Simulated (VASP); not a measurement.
Wanted: the native input for a VASP 6.6.1 run.

- Task: single point
- Functional: PBE
- Potentials or basis: VASP PAW PBE potentials, release 64 (Zn, Sn_d, N)
- Cutoff: 520 eV
- k mesh: 7 × 7 × 7
- Occupations: gaussian, width 0.15 eV
- Spin: no spin polarisation
- Further INCAR settings: PREC = Normal; LREAL = Auto; ALGO = Fast; EDIFF = 1e-05

The structure of ZnSnN2 lies in POSCAR:

```
ZnSnN2
1.0
   -2.4019400000      2.4019400000      4.8365200000
    2.4019400000     -2.4019400000      4.8365200000
    2.4019400000      2.4019400000     -4.8365200000
Zn Sn N
2 2 4
Direct
    0.7500000000      0.2500000000      0.5000000000
    0.0000000000      0.0000000000      0.0000000000
    0.2500000000      0.7500000000      0.5000000000
    0.5000000000      0.5000000000      0.0000000000
    0.8750000000      0.3718550000      0.9968550000
    0.6281450000      0.6250000000      0.5031450000
    0.3750000000      0.8781450000      0.0031450000
    0.1218550000      0.1250000000      0.4968550000
```

The cell was built by a generator and needn't be a form met in nature.

These files were run (other wordings do the same):

INCAR

```
SYSTEM = ZnSnN2
ALGO = Fast ; EDIFF = 1E-5
ENCUT = 520 ; GGA = PE
ISIF = 2 ; ISMEAR = 0
LASPH = .TRUE. ; LCHARG = .FALSE.
LREAL = Auto ; LWAVE = .FALSE.
NELM = 80 ; PREC = Normal
SIGMA = 0.15
```

KPOINTS

```
k-points
0
G
  7 7 7
  0 0 0
```

Potentials or basis: VASP PAW PBE potentials, release 64 (Zn, Sn_d, N).

Launch:

```sh
$ cat potpaw_PBE.64/Zn/POTCAR potpaw_PBE.64/Sn_d/POTCAR potpaw_PBE.64/N/POTCAR > POTCAR
$ mpirun -np 1 vasp_std > vasp.out
```

It gave:

| Property | Result |
| --- | --- |
| Pressure | 0.2 GPa |
| Band gap on the k mesh | none (metal or under the smearing width) |

Wall time 3.5 min on 1 thread of Intel(R) Xeon(R) Platinum 8488C (Sapphire Rapids), with other jobs on the host, peak memory 0.28 GiB.

Follow-up:

The output of the VASP run above holds a warning:

```
You have a (more or less) 'small supercell' and for smaller cells
it is recommended to use the reciprocal-space projection scheme!
The real-space optimization is not efficient for small cells and it
is also less accurate ...
Therefore, set LREAL=.FALSE. in the INCAR file.
```

LREAL = Auto evaluates the projectors on a real-space grid. That approximation is meant to save time in large cells, and LREAL = .FALSE. avoids its error.

The run was repeated with this line in the INCAR, all else as before:

```
LREAL = .FALSE.
```

The warning no longer appears.

|  | first run | second run |
| --- | --- | --- |
| pressure (GPa) | 0.15 | 0.15 |

Here the values hardly move, which could only be known by checking.

Both runs used VASP 6.6.1, the later one in a build with local bug fixes. The second took 88 s on one core of an Intel Xeon 6975P-C, on a shared host.
